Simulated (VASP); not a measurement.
PmTe:

```
CELL_PARAMETERS angstrom
3.76291 0.00000 0.00000
0.00000 3.76291 0.00000
0.00000 0.00000 3.76291
ATOMIC_POSITIONS crystal
Pm 0.00000 0.00000 0.00000
Te 0.50000 0.50000 0.50000
```

The cell comes from a database or a generator and needn't be the stable form of this composition.

Base run:

- Program: VASP 6.6.1
- Functional: LDA
- Potentials or basis: VASP PAW PBE potentials, recommended, but 4f in the valence
- Cutoff: 520 eV
- k mesh: 5 × 5 × 5
- Occupations: gaussian, width 0.05 eV
- Spin: collinear spin, random start
- Starting moments: [-2.09, 0.0] μB
- Hubbard terms: Pm f U = 3 eV

Its results: pressure 3.9 GPa; net moment -4.87 μB per cell.

Task: The run is repeated on the same cell with these changes: spin from collinear spin, random start to collinear spin, zero start. What comes out?

Result: Pressure -0.5 GPa; net moment 0.00 μB per cell.

Caveats: the magnetic or orbital state may not be the lowest; the PAW data sets were made with another functional, which shifts forces and pressure a little.

Of two timed runs behind this (LDA+U single point; inputs of 2 atoms), the shorter took 41 s of wall time and the longer 46 s, on one MPI rank of Intel Xeon Platinum 8375C (Ice Lake). Launch command: `mpirun -np 1 vasp_std > vasp.out`. The hosts were shared with other jobs, which can slow a run.

Checking the settings:

The output of one of the VASP runs behind these results (PmTe, LDA+U, 5×5×5 mesh) holds a warning:

```
Your highest band is occupied at some k-points! Unless you are
performing a calculation for an insulator or semiconductor, without
unoccupied bands, you have included TOO FEW BANDS!! Please increase
the parameter NBANDS in file INCAR to ensure that the highest band
is unoccupied at all k-points. It is always recommended to include
a few unoccupied bands to accelerate the convergence of
molecular-dynamics runs (even for insulators or semiconductors),
since the presence of unoccupied bands improves wavefunction
prediction and helps to suppress 'band-crossings'.
```

With 15 bands the highest one wasn't always empty. A run without an empty band can't tell whether further states should be occupied, and if they should, its results are off.

The run was repeated with this line in the INCAR, all else as before:

```
NBANDS = 21
```

The warning no longer appears.

|  | first run | second run |
| --- | --- | --- |
| pressure (GPa) | 3.94 | 3.78 |
| size of the cell's net moment (μB) | 4.87 | 4.87 |

Here the values hardly move, which could only be known by checking.

Both runs used VASP 6.6.1, the later one in a build with local bug fixes. The second took 32 s on one core of an Intel Xeon Platinum 8375C, on a shared host.
